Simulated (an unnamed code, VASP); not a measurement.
# SiTe2 in two plane-wave programs, part 2 of 2

One calculation is typed for both programs; each brings its own data sets. How far apart do they land? Of the first pair: The structure shown is the start of the unnamed-code relaxation below; VASP solves that cell, so the two are compared at the walk's first step.

VASP 6.6.1 and the unnamed code.

So far. Step 3 (VASP: single point, PBE, start cell, pair 1): The run ends at a pressure of 0.04 GPa, with forces up to 0.40 eV/Å. Step 6 (VASP: single point, PBE, relaxed cell, pair 2): The run ends at a pressure of 0.00 GPa, with forces up to 0.0068 eV/Å.

## 7. Differences

What differs besides the data sets and the points named for the pairs above, as far as they apply: the data sets hold 36 valence electrons in the unnamed code (on its PAW soft_1 files) and 16 in VASP. Total energies have different zeros and are not compared.

The largest component of a force difference here is 7 meV/Å. Where the cell holds vacuum, a pressure given here is an average over it and none of the material.

## 8. VASP: zone-centre phonons, PBE

Second derivatives magnify differences that forces hide, and they need a tight electronic threshold.

INCAR reads:

```
SYSTEM = SiTe2
PREC = Accurate
ENCUT = 500
EDIFF = 1E-08
NELM = 120
ISMEAR = 1
SIGMA = 0.2
LREAL = .FALSE.
ALGO = Normal
GGA = PE
NBANDS = 14
LORBIT = 11
LWAVE = .FALSE.
LCHARG = .FALSE.
ISIF = 2
LDIPOL = .TRUE.
IDIPOL = 3
DIPOL = 0.5 0.5 0.323
LVHAR = .TRUE.
IBRION = 8
LASPH = .TRUE.
GGA_COMPAT = .FALSE.
NELMDL = -8
KPAR = 2
```

POSCAR reads:

```
SiTe2
1.0
    3.4707000028      0.0000000000      0.0000000000
   -1.7353500014      3.0057143713      0.0000000000
    0.0000000000      0.0000000000     31.0000000000
Si Te
1 2
Direct
    0.3333333333      0.6666666667      0.3225806452
    0.6666666667      0.3333333333      0.3851254246
    0.6666666667      0.3333333333      0.2600358658
```

KPOINTS reads:

```
Automatic mesh
0
Gamma
15 15 1
0 0 0
```

PAW data sets: Si and Te (PBE family, release 64).

Command:

```
$ mpirun -np 2 vasp_std
```

Numbers of over 12 decimals in the logs are rounded to 6 here.

Log:

```text
[... set-up lines as in an earlier step ...]
 entering main loop
       N       E                     dE             d eps       ncg     rms          rms(c)
DAV:   1     0.103215531443E+03    0.10322E+03   -0.44309E+03   756   0.749E+02
DAV:   2    -0.162277192523E+01   -0.10484E+03   -0.95988E+02  1228   0.124E+02
DAV:   3    -0.106578778226E+02   -0.90351E+01   -0.89082E+01  1048   0.460E+01
DAV:   4    -0.108913515966E+02   -0.23347E+00   -0.23295E+00  1016   0.933E+00
[...]
DAV:  26    -0.107738829557E+02   -0.82933E-07    0.19174E-10   756   0.625E-05    0.355E-05
DAV:  27    -0.107738830066E+02   -0.50895E-07    0.31622E-10   620   0.482E-05    0.394E-05
DAV:  28    -0.107738830116E+02   -0.49778E-08    0.53215E-10   702   0.168E-05
   1 F= -.10773883E+02 E0= -.10774559E+02  d E =0.202897E-02
 Linear response reoptimize wavefunctions to high precision
DAV:   1    -0.107738830146E+02   -0.30361E-08    0.54118E-10   614   0.104E-05
DAV:   2    -0.107738830146E+02    0.34106E-10    0.54913E-10   732   0.402E-06
 Linear response DOF=           4
 Linear response progress:
[...]
RMM:   9    -0.355818454149E-01   -0.35113E-07    0.52597E-08  5666   0.846E-05    0.560E-05
RMM:  10    -0.355819620284E-01   -0.11661E-06    0.12965E-08  5904   0.358E-05    0.644E-06
RMM:  11    -0.355819636158E-01   -0.15875E-08    0.16153E-08  5889   0.117E-05    0.237E-06
 first order change of Fermi-energy   0.18148E-04
 force on displaced ion       2 direction 1 :  -1.734  -0.001  -0.000
 Linear response progress:
  Degree of freedom:   4/  4
       N       E                     dE             d eps       ncg     rms          rms(c)
RMM:   1    -0.941780168681E-01   -0.94178E-01    0.30366E-01  2180   0.170E+00
RMM:   2    -0.901871003989E-01    0.39909E-02   -0.47919E-03  1318   0.590E-01    0.341E-01
RMM:   3    -0.103496329449E+00   -0.13309E-01   -0.16671E-02  1533   0.386E-01    0.529E-01
RMM:   4    -0.788475329076E-01    0.24649E-01   -0.48847E-03  1499   0.223E-01    0.698E-02
[...]
RMM:  19    -0.790886359651E-01    0.21210E-06   -0.34969E-08  1424   0.324E-05    0.795E-06
RMM:  20    -0.790885135782E-01    0.12239E-06   -0.20239E-08  1443   0.164E-05    0.787E-06
RMM:  21    -0.790885089226E-01    0.46556E-08    0.16687E-09  1398   0.121E-05    0.212E-06
 first order change of Fermi-energy   0.97233E+00
 force on displaced ion       2 direction 3 :  -0.000  -0.000  -8.513
 Linear response finished
```

OUTCAR, selected parts (step 8):

```text
  Total        1.7709376      1.7709376      0.0309986      0.0000000      0.0000000      0.0000000
  in kB        8.7737923      8.7737923      0.1535769      0.0000000      0.0000000      0.0000000
  external PRESSURE =       5.9003872 kB  Pullay stress =       0.0000000 kB

 POSITION                                       TOTAL-FORCE (eV/Angst)
 -----------------------------------------------------------------------------------
     -0.00000      2.00381     10.00000        -0.000000      0.000000      0.000000
      1.73535      1.00190     11.93889         0.000000     -0.000000      0.009316
      1.73535      1.00190      8.06111         0.000000     -0.000000     -0.009316
 -----------------------------------------------------------------------------------
    total drift:                               -0.000000      0.000000     -0.000006

[... 1 part as in an earlier step ...]

[... 1 further part left out ...]
```

Energies printed during the response cycles are not total energies of the cell.

## 9. The unnamed code: zone-centre phonons, PBE

The same cell, functional, mesh and smearing now go to the unnamed code, which takes its cutoff from its data sets.

The cell is taken from a series of runs on this material, whose earlier steps may have relaxed, scaled, displaced or heated it; both programs get it as it stands.

input.yaml reads:

```yaml
crystal:
  lattice:
    - [3.4707000028, 0.0, 0.0]
    - [-1.7353500014, 3.0057143713, 0.0]
    - [0.0, 0.0, 31.0]
  atoms:
    - { symbol: Si, position: [0.3333333333, 0.6666666667, 0.3225806452] }
    - { symbol: Te, position: [0.6666666667, 0.3333333333, 0.3851254246] }
    - { symbol: Te, position: [0.6666666667, 0.3333333333, 0.2600358658] }
  periodic: [true, true, false]
kpoints:
  mp_grid: { grid: [15, 15, 1] }
hamiltonian:
  xc: pbe
  pseudopotentials: { kind: paw, paw: { folder: soft_1 } }
scf:
  occupations: { method: methfessel_paxton, width: 0.2 }
output:
  eigenvalues: true
phonons:
  method: dfpt
```

Command:

```
$ dft run input.yaml --threads 4 --pin off --max-ram 16384MiB --backend cpu --events-out ev --progress --plain --runs-dir out
```

Log:

```text
[...]
ASR residual: 3.598e-5 → 0.000e0 eV/Å²; symmetrization residual: 2.054e-5 eV/Å²
  The last average, over the group as it would stand without the narrowing to the FFT grids, took up to 5.908e-6 eV/Å² of the zone centre's force constants
  ASR residual per site (eV/Å²): 1.57e-5 2.25e-5 3.60e-5
  Γ frequencies (cm⁻¹): 0.00 0.00 0.00 67.19 67.19 135.70 167.45 167.45 193.38
  non-analytic LO–TO correction: not included (Born effective charges unavailable; polar crystals: no LO–TO splitting at Γ)
[key lines of the parts left out:]
SCF converged after 10 iterations
Free energy (F): -14594.984929 eV
Fermi energy:    -4.477655 eV
```

It took 74 s on 4 threads of Arm Neoverse V2, shared host; peak memory 1.7 GiB.

## 10. Differences

What differs besides the data sets and the points named for the pairs above, as far as they apply: the data sets hold 36 valence electrons in the unnamed code (on its PAW soft_1 files) and 16 in VASP; the cutoff is 420 eV in the unnamed code and 500 eV in VASP. Total energies have different zeros and are not compared.

Compared:

| quantity | unnamed code | VASP | difference |
| --- | --- | --- | --- |
| frequency 1 of the sorted lists (cm⁻¹) | 0.0 | -153.7 | +153.7 |

That frequency is where the two lists differ most. Here are all the zone-centre modes by rising frequency (cm⁻¹; imaginary ones negative). Three are rigid translations and should lie at zero:

| program | modes |
| --- | --- |
| unnamed code | 0.0, 0.0, 0.0, 67.2, 67.2, 135.7, 167.4, 167.4, 193.4 |
| VASP | -153.7, 0.0, 0.0, 67.7, 67.7, 136.0, 168.3, 168.3, 182.9 |

Not compared: the zone-centre modes one by one (VASP has an acoustic mode far from zero). Where the cell holds vacuum, a pressure given here is an average over it and none of the material.

## 11. What came out

```json
{
 "r.m.s. force difference (single point, PBE, start cell, pair 1)": "5.0 meV/Å",
 "r.m.s. force difference (single point, PBE, relaxed cell, pair 2)": "3.5 meV/Å",
 "difference in frequency 1 of the sorted lists (zone-centre phonons, PBE)": "154 cm⁻¹"
}
```

**Reading.** The r.m.s. force difference is 5.0 meV/Å (single point, PBE, start cell, pair 1), within the 12 meV/Å picked in this series as the mark of a large difference. The data sets hold unlike numbers of valence electrons (36 in the unnamed code and 16 in VASP), so part of the differences may come from the potentials. What causes the difference of the zone-centre phonons, PBE pair stays open here. 2 further pairs of this series are not shown here. Such differences can come from data sets, numerical settings and the points named under the comparisons, not from the functional's error against experiment.

## Correction: the dipole correction in a response run

The input of VASP's phonon run in step 8 combines linear response (IBRION = 8) with the dipole correction (LDIPOL). VASP doesn't warn of that, but in this version the combination can spoil the modes that move atoms along the normal. The modes show it: a free slab can be moved in any direction at no cost, so three of them must be zero, yet only two lie within 10 cm⁻¹ of zero.

The rerun leaves the dipole correction out. Changes to INCAR:

```diff
-LDIPOL = .TRUE.
-IDIPOL = 3
-DIPOL = 0.5 0.5 0.323
-LVHAR = .TRUE.
-KPAR = 2
+KPAR = 4
```

KPAR shares the k points among the ranks. Before and after:

| run | LDIPOL |
| --- | --- |
| first run | on |
| rerun | off |
| finite displacements | on |

The modes in cm⁻¹, with imaginary ones negative and each column sorted, so that a row need not be the same vibration throughout:

| no. | first run | rerun | finite displacements | unnamed code, unchanged |
| --- | --- | --- | --- | --- |
| 1 | -153.7 | 0.0 | -0.1 | 0.0 |
| 2 | 0.0 | 0.0 | 0.0 | 0.0 |
| 3 | 0.0 | 0.0 | 0.0 | 0.0 |
| 4 | 67.7 | 67.7 | 67.5 | 67.2 |
| 5 | 67.7 | 67.7 | 67.5 | 67.2 |
| 6 | 136.0 | 136.1 | 135.8 | 135.7 |
| 7 | 168.3 | 168.3 | 168.3 | 167.4 |
| 8 | 168.3 | 168.3 | 168.3 | 167.4 |
| 9 | 182.9 | 195.3 | 195.6 | 193.4 |

Finite displacements (IBRION = 6) are an independent check, and do work with the dipole correction. Row by row, the rerun and that check differ by at most 0.3 cm⁻¹. The first run was on 2 MPI ranks of Intel Xeon 6975P-C (Granite Rapids), shared host. The new runs used another build of VASP 6.6.1, on 4 MPI ranks of AMD EPYC (Zen 3) in a virtual machine, shared host.

Row by row, the first run and the rerun differ most at no. 1 (-153.7 against 0.0 cm⁻¹) and no. 9 (182.9 against 195.3 cm⁻¹). Row by row, the rerun and the unnamed code differ by at most 2.0 cm⁻¹. The new values replace the first ones. The other numbers above are still those of the first settings.

[Lines on the potential files, build, host, timing and source positions are cut from VASP's logs without a mark.]

[Logs are printed without paths, hosts, clocks, repeated set-up lines and the standing remarks that a program may print on its own settings, such as how far it seeks lower states.]

[Hosts, paths, dates, database ids (printed as entryN), source tags and the programs' standing remarks are cut or masked in the printed files.]

[VASP runs that did not converge can be left out without a line of their own.]
